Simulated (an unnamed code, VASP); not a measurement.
# W2N: VASP beside the unnamed code

Wanted: the spread between two codes on one cell, functional and k mesh. The cell is taken from a series of runs on this material, whose earlier steps may have relaxed, scaled, displaced or heated it; both programs get it as it stands.

Method: plane waves, with VASP 6.6.1 beside it; PBE, in the unnamed code.

### 1. Starting point

The cell holds 3 atoms: 1 N and 2 W. Cell: a = 2.780 Å, b = 2.801 Å, c = 29.624 Å, α = 90.0°, β = 90.0°, γ = 119.8°. Vacuum lies along c.

### 2. VASP: zone-centre phonons, PBE

Second derivatives magnify differences that forces hide, and they need a tight electronic threshold.

Lines of VASP's logs that name or quote its potential files are left out.

Contents of INCAR:

```
SYSTEM = W2N
PREC = Accurate
ENCUT = 600
EDIFF = 1E-08
NELM = 120
ISMEAR = 1
SIGMA = 0.2
LREAL = .FALSE.
ALGO = Normal
GGA = PE
NBANDS = 14
LASPH = .TRUE.
LORBIT = 11
LWAVE = .FALSE.
LCHARG = .FALSE.
ISIF = 2
LDIPOL = .TRUE.
IDIPOL = 3
DIPOL = 0.5 0.5 0.338
LVHAR = .TRUE.
IBRION = 8
GGA_COMPAT = .FALSE.
NELMDL = -8
KPAR = 2
```

Contents of POSCAR:

```
W2N
1.0
    2.7796736243      0.0000000000      0.0000000000
   -1.3898368121      2.4313406526      0.0000000000
    0.0000000000      0.0000000000     29.6237063742
N W
1 2
Direct
    0.0000000000      0.0000000000      0.3375674831
    0.3323399376      0.6646798751      0.3863384411
    0.6676600624      0.3353201249      0.2887965251
```

Contents of KPOINTS:

```
Automatic mesh
0
Gamma
18 18 1
0 0 0
```

Potentials, in the order of the species: N and W (PBE family, release 64).

On the command line:

```
mpirun -np 2 vasp_std
```

Numbers of over 12 decimals in the logs are rounded to 6 here.

The program printed:

```text
[banner, memory and clock lines left out]
running    2 mpi-ranks, on    1 nodes
 distrk:  each k-point on    1 cores,    2 groups
 distr:  one band on    1 cores,    1 groups

 POSCAR found type information on POSCAR N W
 POSCAR found :  2 types and       3 ions
 LDA part: xc-table for (Slater+PW92), standard interpolation
 POSCAR, INCAR and KPOINTS ok, starting setup
 FFT: planning ... GRIDC
 FFT: planning ... GRID_SOFT
 FFT: planning ... GRID
 WAVECAR not read
 entering main loop
       N       E                     dE             d eps       ncg     rms          rms(c)
DAV:   1     0.128012126623E+03    0.12801E+03   -0.59375E+03  2548   0.957E+02
DAV:   2    -0.173454857822E+02   -0.14536E+03   -0.13719E+03  4508   0.196E+02
DAV:   3    -0.345261461421E+02   -0.17181E+02   -0.16758E+02  3608   0.827E+01
DAV:   4    -0.351141020381E+02   -0.58796E+00   -0.57830E+00  3592   0.176E+01
DAV:   5    -0.351314302932E+02   -0.17328E-01   -0.17280E-01  3708   0.248E+00
DAV:   6    -0.351320643287E+02   -0.63404E-03   -0.63383E-03  3808   0.387E-01
DAV:   7    -0.351320729421E+02   -0.86134E-05   -0.86131E-05  3766   0.417E-02
DAV:   8    -0.351320731486E+02   -0.20642E-06   -0.20662E-06  3712   0.506E-03    0.325E+01
DAV:   9    -0.319725633868E+02    0.31595E+01   -0.14809E+01  3730   0.277E+01    0.128E+01
DAV:  10    -0.316038583487E+02    0.36871E+00   -0.25017E+00  3492   0.130E+01    0.732E+00
DAV:  11    -0.315005976194E+02    0.10326E+00   -0.50914E-01  3604   0.588E+00    0.104E+00
DAV:  12    -0.314917741224E+02    0.88235E-02   -0.43253E-02  3266   0.162E+00    0.613E-01
DAV:  13    -0.314910664705E+02    0.70765E-03   -0.40291E-03  3504   0.462E-01    0.782E-02
DAV:  14    -0.314909291823E+02    0.13729E-03   -0.29151E-04  3384   0.144E-01    0.366E-02
[...]
DAV:  22    -0.314910152064E+02   -0.57680E-05   -0.25591E-07  2888   0.142E-03    0.259E-04
DAV:  23    -0.314910181503E+02   -0.29439E-05   -0.70005E-08  2564   0.621E-04    0.117E-04
DAV:  24    -0.314910196044E+02   -0.14541E-05   -0.42215E-08  2524   0.465E-04    0.881E-05
DAV:  25    -0.314910200389E+02   -0.43452E-06   -0.68955E-09  2258   0.251E-04    0.682E-05
DAV:  26    -0.314910201842E+02   -0.14528E-06   -0.21169E-09  1948   0.141E-04    0.678E-05
DAV:  27    -0.314910202108E+02   -0.26606E-07   -0.33255E-10  1568   0.855E-05    0.167E-05
DAV:  28    -0.314910202312E+02   -0.20374E-07   -0.26461E-10  1640   0.533E-05    0.952E-06
DAV:  29    -0.314910202375E+02   -0.63153E-08   -0.45971E-11  1436   0.287E-05
   1 F= -.31491020E+02 E0= -.31491431E+02  d E =0.123105E-02
 Linear response reoptimize wavefunctions to high precision
DAV:   1    -0.314910202395E+02   -0.20359E-08    0.36913E-12  1976   0.176E-05
DAV:   2    -0.314910202396E+02   -0.36380E-10    0.19419E-11  1412   0.634E-06
 Linear response DOF=           6
 Linear response progress:
  Degree of freedom:   1/  6
       N       E                     dE             d eps       ncg     rms          rms(c)
RMM:   1    -0.224221198392E+00   -0.22422E+00    0.19567E-01  5718   0.316E+00
RMM:   2    -0.225058243623E+00   -0.83705E-03   -0.99574E-03  4121   0.682E-01    0.249E-01
RMM:   3    -0.226214333853E+00   -0.11561E-02   -0.12741E-03  4248   0.205E-01    0.136E-01
RMM:   4    -0.227863351650E+00   -0.16490E-02   -0.54905E-04  3919   0.152E-01    0.267E-02
RMM:   5    -0.227820276824E+00    0.43075E-04   -0.38817E-05  4600   0.405E-02    0.419E-03
RMM:   6    -0.227765924656E+00    0.54352E-04   -0.25798E-06  4547   0.864E-03    0.922E-04
RMM:   7    -0.227754880981E+00    0.11044E-04   -0.19461E-07  4697   0.182E-03    0.357E-04
RMM:   8    -0.227754950113E+00   -0.69131E-07   -0.47890E-08  4799   0.496E-04    0.941E-05
RMM:   9    -0.227755146566E+00   -0.19645E-06    0.42382E-08  4862   0.164E-04    0.263E-05
RMM:  10    -0.227755018960E+00    0.12761E-06    0.21971E-08  4950   0.711E-05    0.103E-05
RMM:  11    -0.227754997170E+00    0.21790E-07    0.86877E-09  4724   0.444E-05    0.403E-06
RMM:  12    -0.227755054116E+00   -0.56946E-07   -0.33094E-09  4784   0.338E-05    0.763E-07
RMM:  13    -0.227755055530E+00   -0.14149E-08    0.16467E-08  4602   0.278E-05    0.416E-07
 first order change of Fermi-energy  -0.24931E-03
 force on displaced ion       1 direction 1 :  -4.748   0.000   0.000
 Linear response progress:
  Degree of freedom:   2/  6
       N       E                     dE             d eps       ncg     rms          rms(c)
RMM:   1    -0.224793621410E+00   -0.22479E+00    0.19421E-01  5804   0.317E+00
RMM:   2    -0.225139364630E+00   -0.34574E-03   -0.10013E-02  4117   0.687E-01    0.250E-01
RMM:   3    -0.226275922864E+00   -0.11366E-02   -0.12946E-03  4220   0.207E-01    0.137E-01
RMM:   4    -0.227913326359E+00   -0.16374E-02   -0.55984E-04  3942   0.153E-01    0.269E-02
RMM:   5    -0.227891080236E+00    0.22246E-04   -0.49426E-05  4525   0.440E-02    0.228E-02
RMM:   6    -0.227850969222E+00    0.40111E-04   -0.15987E-05  4399   0.192E-02    0.590E-03
RMM:   7    -0.227802847937E+00    0.48121E-04   -0.13853E-06  4142   0.718E-03    0.911E-04
RMM:   8    -0.227797544983E+00    0.53030E-05   -0.35646E-08  4817   0.169E-03    0.362E-04
RMM:   9    -0.227796030731E+00    0.15143E-05   -0.16283E-07  4660   0.487E-04    0.109E-04
RMM:  10    -0.227795828629E+00    0.20210E-06    0.23726E-07  4979   0.182E-04    0.327E-05
[...]
RMM:  11    -0.270374359069E+00   -0.96575E-05   -0.79000E-07  4696   0.235E-03    0.440E-04
RMM:  12    -0.270373547183E+00    0.81189E-06   -0.17221E-06  4684   0.163E-03    0.290E-04
RMM:  13    -0.270370984965E+00    0.25622E-05    0.25982E-07  4703   0.886E-04    0.189E-04
RMM:  14    -0.270369669391E+00    0.13156E-05   -0.41959E-08  4670   0.486E-04    0.768E-05
RMM:  15    -0.270368098895E+00    0.15705E-05   -0.57146E-09  4617   0.397E-04    0.369E-05
RMM:  16    -0.270367051677E+00    0.10472E-05   -0.10155E-07  4604   0.233E-04    0.262E-05
RMM:  17    -0.270366689241E+00    0.36244E-06    0.38245E-08  4527   0.132E-04    0.596E-06
RMM:  18    -0.270366708224E+00   -0.18983E-07   -0.18373E-08  4697   0.830E-05    0.971E-06
RMM:  19    -0.270366770956E+00   -0.62732E-07   -0.23416E-08  4550   0.613E-05    0.848E-06
RMM:  20    -0.270366890394E+00   -0.11944E-06   -0.11376E-08  4316   0.467E-05    0.499E-06
RMM:  21    -0.270367057416E+00   -0.16702E-06   -0.47879E-09  4380   0.425E-05    0.354E-06
RMM:  22    -0.270367162867E+00   -0.10545E-06   -0.93568E-12  4206   0.394E-05    0.105E-06
RMM:  23    -0.270367181552E+00   -0.18685E-07   -0.19799E-09  4418   0.343E-05    0.668E-07
RMM:  24    -0.270367188959E+00   -0.74064E-08    0.50437E-12  3702   0.340E-05    0.150E-07
 first order change of Fermi-energy   0.82833E-02
 force on displaced ion       1 direction 3 :   0.000   0.050 -14.239
 Linear response progress:
  Degree of freedom:   4/  6
       N       E                     dE             d eps       ncg     rms          rms(c)
RMM:   1    -0.109882974284E+00   -0.10988E+00   -0.98750E-02  7655   0.202E+00
RMM:   2    -0.107132220478E+00    0.27508E-02   -0.41224E-03  7056   0.421E-01    0.197E-01
RMM:   3    -0.106035473662E+00    0.10967E-02   -0.61508E-04  7499   0.134E-01    0.116E-01
RMM:   4    -0.105413791984E+00    0.62168E-03   -0.65208E-04  7425   0.154E-01    0.192E-02
RMM:   5    -0.105433755363E+00   -0.19963E-04   -0.38098E-05  8426   0.232E-02    0.128E-02
RMM:   6    -0.105427389572E+00    0.63658E-05   -0.63937E-06  8020   0.109E-02    0.328E-03
RMM:   7    -0.105427504078E+00   -0.11451E-06   -0.54191E-07  8247   0.324E-03    0.888E-04
RMM:   8    -0.105426344467E+00    0.11596E-05    0.40932E-08  8830   0.119E-03    0.211E-04
RMM:   9    -0.105426000271E+00    0.34420E-06   -0.89971E-08  8789   0.331E-04    0.777E-05
RMM:  10    -0.105425869930E+00    0.13034E-06   -0.40852E-08  8878   0.154E-04    0.191E-05
RMM:  11    -0.105425873478E+00   -0.35484E-08   -0.25842E-08  9042   0.728E-05    0.670E-06
 first order change of Fermi-energy  -0.43485E-03
 force on displaced ion       2 direction 1 :  -3.984   0.016  -0.006
 Linear response progress:
  Degree of freedom:   5/  6
       N       E                     dE             d eps       ncg     rms          rms(c)
RMM:   1    -0.109749699966E+00   -0.10975E+00   -0.98565E-02  4273   0.202E+00
RMM:   2    -0.107000750323E+00    0.27489E-02   -0.42143E-03  3905   0.424E-01    0.196E-01
RMM:   3    -0.105934048311E+00    0.10667E-02   -0.61198E-04  4168   0.133E-01    0.116E-01
RMM:   4    -0.105342905692E+00    0.59114E-03   -0.64009E-04  4150   0.152E-01    0.284E-02
RMM:   5    -0.105352149880E+00   -0.92442E-05   -0.59365E-05  4556   0.334E-02    0.262E-02
RMM:   6    -0.105336247434E+00    0.15902E-04   -0.11990E-05  4293   0.170E-02    0.201E-03
RMM:   7    -0.105337292108E+00   -0.10447E-05   -0.13273E-06  4727   0.400E-03    0.798E-04
RMM:   8    -0.105336403149E+00    0.88896E-06   -0.93655E-08  4734   0.104E-03    0.333E-04
RMM:   9    -0.105335901002E+00    0.50215E-06   -0.27660E-08  4722   0.431E-04    0.653E-05
RMM:  10    -0.105335779599E+00    0.12140E-06    0.54340E-08  4947   0.168E-04    0.293E-05
RMM:  11    -0.105335732673E+00    0.46926E-07    0.87894E-09  4748   0.939E-05    0.879E-06
RMM:  12    -0.105335747903E+00   -0.15230E-07    0.17461E-08  5039   0.582E-05    0.371E-06
RMM:  13    -0.105335753869E+00   -0.59652E-08   -0.23034E-08  4688   0.477E-05    0.815E-07
 first order change of Fermi-energy   0.14931E-01
 force on displaced ion       2 direction 2 :  -0.000  -3.811   0.116
 Linear response progress:
  Degree of freedom:   6/  6
       N       E                     dE             d eps       ncg     rms          rms(c)
RMM:   1    -0.187726098553E+00   -0.18773E+00   -0.43704E-03  6782   0.287E+00
RMM:   2    -0.182438437358E+00    0.52877E-02   -0.16414E-02  4101   0.105E+00    0.884E-01
RMM:   3    -0.547628850201E+00   -0.36519E+00   -0.32156E-01  5665   0.226E+00    0.294E+00
RMM:   4    -0.149055139974E+00    0.39857E+00   -0.15816E-01  5048   0.168E+00    0.323E-01
RMM:   5    -0.148598731496E+00    0.45641E-03   -0.42541E-03  4546   0.318E-01    0.774E-02
RMM:   6    -0.148820786040E+00   -0.22205E-03   -0.18889E-04  4446   0.714E-02    0.280E-02
RMM:   7    -0.148917838621E+00   -0.97053E-04   -0.21498E-05  4579   0.263E-02    0.130E-02
RMM:   8    -0.148971880242E+00   -0.54042E-04   -0.52572E-06  4758   0.105E-02    0.478E-03
RMM:   9    -0.149012416214E+00   -0.40536E-04    0.24390E-06  4761   0.497E-03    0.257E-03
RMM:  10    -0.149064132804E+00   -0.51717E-04   -0.41830E-06  4559   0.457E-03    0.982E-04
RMM:  11    -0.149071840750E+00   -0.77079E-05   -0.43027E-06  4765   0.234E-03    0.494E-04
RMM:  12    -0.149087163762E+00   -0.15323E-04   -0.95843E-07  4602   0.217E-03    0.264E-04
RMM:  13    -0.149085906406E+00    0.12574E-05   -0.13483E-06  4715   0.111E-03    0.167E-04
RMM:  14    -0.149083380303E+00    0.25261E-05   -0.36096E-07  4703   0.965E-04    0.800E-05
[...]
RMM:  18    -0.149080045893E+00    0.11006E-06   -0.19272E-08  4514   0.105E-04    0.990E-06
RMM:  19    -0.149080065850E+00   -0.19957E-07    0.72081E-08  4702   0.595E-05    0.836E-06
RMM:  20    -0.149080179114E+00   -0.11326E-06    0.20278E-08  4520   0.464E-05    0.640E-06
RMM:  21    -0.149080394635E+00   -0.21552E-06    0.20321E-08  4295   0.386E-05    0.467E-06
RMM:  22    -0.149080614534E+00   -0.21990E-06    0.64919E-09  4185   0.371E-05    0.202E-06
RMM:  23    -0.149080672145E+00   -0.57612E-07    0.23781E-09  4418   0.295E-05    0.793E-07
RMM:  24    -0.149080708522E+00   -0.36377E-07   -0.40324E-09  4131   0.282E-05    0.216E-07
RMM:  25    -0.149080706976E+00    0.15465E-08   -0.23033E-09  2420   0.261E-05    0.129E-07
 first order change of Fermi-energy  -0.44757E+00
 force on displaced ion       2 direction 3 :   0.000   0.126 -13.431
 Linear response finished
```

OUTCAR, selected parts (step 2):

```text
ion  position               nearest neighbor table
   1  0.000  0.000  0.338-   2 2.16   3 2.16   2 2.16   3 2.16   2 2.17   3 2.17
   2  0.332  0.665  0.386-   1 2.16   1 2.16   1 2.17   3 3.30   3 3.30   3 3.32
   3  0.668  0.335  0.289-   1 2.16   1 2.16   1 2.17   2 3.30   2 3.30   2 3.32

  LATTYP: Found a base centered orthorhombic cell.
 ALAT       =     2.7796736243
 B/A-ratio  =     1.7493713156
 C/A-ratio  =    10.6572606637

 Subroutine GETGRP returns: Found  4 space group operations
 (whereof  2 operations were pure point group operations)

The static configuration has the point symmetry C_1h.
 The point group associated with its full space group is C_2h.

 Found     91 irreducible k-points:

   k-points           NKPTS =     91   k-points in BZ     NKDIM =     91   number of bands    NBANDS=     14

   dimension x,y,z NGX =    24 NGY =   24 NGZ =  240
   dimension x,y,z NGXF=    48 NGYF=   48 NGZF=  480

   ENCUT  =  600.0 eV  44.10 Ry    6.64 a.u.   5.55  5.59 59.17*2*pi/ulx,y,z

   NELECT =      17.0000    total number of electrons

 k-points in reciprocal lattice and weights: Automatic mesh
   0.00000000  0.00000000  0.00000000       0.003
   0.05555556 -0.00000000  0.00000000       0.012
   0.11111111 -0.00000000  0.00000000       0.012
   0.16666667  0.00000000  0.00000000       0.012
   0.22222222  0.00000000  0.00000000       0.012
   0.27777778  0.00000000  0.00000000       0.012
   0.33333333  0.00000000  0.00000000       0.012
   0.38888889  0.00000000  0.00000000       0.012
   0.44444444  0.00000000  0.00000000       0.012
[...]
0.11111111  0.44444444  0.00000000       0.006
   0.00000000  0.50000000  0.00000000       0.003

 dipolmoment           0.000000      0.000000     -0.000000 electrons x Angstroem

 average (electrostatic) potential at core
       1 -73.3596       2 -49.0168       3 -49.0168

  Total       -0.9510507     -1.5087459     -0.0850747     -0.0000000     -0.0020990     -0.0000000
  in kB       -7.6108862    -12.0739025     -0.6808193     -0.0000000     -0.0167978     -0.0000000
  external PRESSURE =      -6.7885360 kB  Pullay stress =       0.0000000 kB

  energy-cutoff  :      600.00
  volume of cell :      200.21
      direct lattice vectors                 reciprocal lattice vectors
     2.779673624  0.000000000  0.000000000     0.359754466  0.205647859  0.000000000
    -1.389836812  2.431340653  0.000000000     0.000000000  0.411295718  0.000000000
     0.000000000  0.000000000 29.623706374     0.000000000  0.000000000  0.033756748

 POSITION                                       TOTAL-FORCE (eV/Angst)
 -----------------------------------------------------------------------------------
      0.00000      0.00000     10.00000        -0.000000      0.000000      0.000000
      0.00000      1.61606     11.44478        -0.000000     -0.000614     -0.017350
      1.38984      0.81528      8.55522         0.000000      0.000614      0.017350
 -----------------------------------------------------------------------------------
    total drift:                               -0.000000     -0.000000     -0.000005

 Eigenvectors and eigenvalues of the dynamical matrix
 ----------------------------------------------------

   1 f  =   16.336624 THz   102.646034 2PiTHz  544.931108 cm-1    67.562816 meV
             X         Y         Z           dx          dy          dz
      0.000000  0.000000 10.000000    -0.000000   -0.005532    0.965240
      0.000000  1.616063 11.444777     0.000000    0.000592   -0.184770
      1.389837  0.815277  8.555223     0.000000    0.000592   -0.184770

   2 f  =    9.316806 THz    58.539219 2PiTHz  310.775196 cm-1    38.531196 meV
             X         Y         Z           dx          dy          dz
      0.000000  0.000000 10.000000     0.000000    0.981558    0.005254
      0.000000  1.616063 11.444777    -0.000000   -0.135117   -0.001402
      1.389837  0.815277  8.555223    -0.000000   -0.135117   -0.001402

   3 f  =    9.275490 THz    58.279621 2PiTHz  309.397032 cm-1    38.360326 meV
             X         Y         Z           dx          dy          dz
      0.000000  0.000000 10.000000    -0.981541    0.000000    0.000000
      0.000000  1.616063 11.444777     0.135236   -0.000000   -0.000000
      1.389837  0.815277  8.555223     0.135236   -0.000000   -0.000000

   4 f  =    4.333017 THz    27.225148 2PiTHz  144.533887 cm-1    17.919910 meV
             X         Y         Z           dx          dy          dz
      0.000000  0.000000 10.000000     0.000000   -0.000000    0.000000
      0.000000  1.616063 11.444777    -0.000000   -0.017480    0.706891
      1.389837  0.815277  8.555223     0.000000    0.017480   -0.706891

   5 f  =    2.728432 THz    17.143246 2PiTHz   91.010708 cm-1    11.283885 meV
             X         Y         Z           dx          dy          dz
      0.000000  0.000000 10.000000     0.000000   -0.000000    0.000000
      0.000000  1.616063 11.444777    -0.707107   -0.000000   -0.000000
      1.389837  0.815277  8.555223     0.707107    0.000000    0.000000

   6 f  =    2.637455 THz    16.571619 2PiTHz   87.976030 cm-1    10.907633 meV
             X         Y         Z           dx          dy          dz
      0.000000  0.000000 10.000000    -0.000000    0.000000    0.000000
      0.000000  1.616063 11.444777     0.000000   -0.706891   -0.017480
      1.389837  0.815277  8.555223    -0.000000    0.706891    0.017480

   7 f/i=    0.002537 THz     0.015940 2PiTHz    0.084621 cm-1     0.010492 meV
             X         Y         Z           dx          dy          dz
      0.000000  0.000000 10.000000     0.191253    0.000000   -0.000000
      0.000000  1.616063 11.444777     0.694054    0.000000   -0.000000
      1.389837  0.815277  8.555223     0.694054    0.000000   -0.000000

   8 f/i=    0.004151 THz     0.026083 2PiTHz    0.138469 cm-1     0.017168 meV
             X         Y         Z           dx          dy          dz
      0.000000  0.000000 10.000000     0.000000   -0.191083    0.000631
      0.000000  1.616063 11.444777     0.000000   -0.694074    0.002283
      1.389837  0.815277  8.555223     0.000000   -0.694074    0.002283

   9 f/i=    1.172806 THz     7.368960 2PiTHz   39.120609 cm-1     4.850335 meV
             X         Y         Z           dx          dy          dz
      0.000000  0.000000 10.000000     0.000000    0.001158    0.261311
      0.000000  1.616063 11.444777     0.000000    0.002205    0.682534
      1.389837  0.815277  8.555223     0.000000    0.002205    0.682534

 ELASTIC MODULI CONTR FROM IONIC RELAXATION (kBar)
 Direction    XX          YY          ZZ          XY          YZ          ZX
 --------------------------------------------------------------------------------
 XX        -296.9868   -278.1109   -366.4826     -0.0000     33.3268      0.0000
 YY        -278.1109   -327.1060   -381.5426     -0.0000    -27.2950     -0.0000
 ZZ        -366.4826   -381.5426   -474.3033     -0.0000      7.4709      0.0000
 XY          -0.0000     -0.0000     -0.0000     -0.7935     -0.0000     10.2094
 YZ          33.3268    -27.2950      7.4709     -0.0000    -55.0763     -0.0000
 ZX           0.0000     -0.0000      0.0000     10.2094     -0.0000   -131.3588
 --------------------------------------------------------------------------------

 vacuum level on the upper side and lower side of the slab         2.613         2.613
```

This run has no spin polarisation, so a moment on W, if there is one, isn't seen. Its electron count is odd, so without a moment it is a metal by construction. The data set W keeps the semicore shell frozen, which is cheaper and a little less accurate.

### Correction: the dipole correction in a response run

The input of VASP's phonon run in step 2 combines linear response (IBRION = 8) with the dipole correction (LDIPOL). VASP doesn't warn of that, but in this version the combination can spoil the modes that move atoms along the normal. The modes show it: a free slab can be moved in any direction at no cost, so three of them must be zero, yet only two lie within 10 cm⁻¹ of zero.

The rerun leaves the dipole correction out. Changes to INCAR:

```diff
-LDIPOL = .TRUE.
-IDIPOL = 3
-DIPOL = 0.5 0.5 0.338
-LVHAR = .TRUE.
-KPAR = 2
+KPAR = 16
```

KPAR shares the k points among the ranks. The runs of the test:

| run | LDIPOL |
| --- | --- |
| first run | on |
| rerun | off |
| finite displacements | on |

The modes in cm⁻¹, with imaginary ones negative and each column sorted, so that a row need not be the same vibration throughout:

| no. | first run | rerun | finite displacements |
| --- | --- | --- | --- |
| 1 | -39.1 | -0.2 | -0.1 |
| 2 | -0.1 | -0.1 | 0.0 |
| 3 | -0.1 | -0.1 | 0.0 |
| 4 | 88.0 | 88.0 | 87.9 |
| 5 | 91.0 | 91.0 | 91.0 |
| 6 | 144.5 | 144.5 | 144.6 |
| 7 | 309.4 | 309.4 | 309.0 |
| 8 | 310.8 | 310.8 | 310.6 |
| 9 | 544.9 | 594.5 | 594.6 |

Finite displacements (IBRION = 6) are an independent check, and do work with the dipole correction. Row by row, the rerun and that check differ by at most 0.4 cm⁻¹. The first run was on 2 MPI ranks of AMD EPYC 7R43 (Zen 3), shared host. The new runs used another build of VASP 6.6.1, on 16 MPI ranks of AMD EPYC (Zen 5) in a virtual machine, shared host.

Row by row, the first run and the rerun differ most at no. 1 (-39.1 against -0.2 cm⁻¹) and no. 9 (544.9 against 594.5 cm⁻¹). The new values replace the first ones. The other numbers above are still those of the first settings.

(Continued in part 2 of 2.)

[Lines on the potential files, build, host, timing and source positions are cut from VASP's logs without a mark.]

[Logs are printed without paths, hosts, clocks, repeated set-up lines and the standing remarks that a program may print on its own settings, such as how far it seeks lower states.]

[Hosts, paths, dates, database ids (printed as entryN), source tags and the programs' standing remarks are cut or masked in the printed files.]

[VASP runs that did not converge can be left out without a line of their own.]
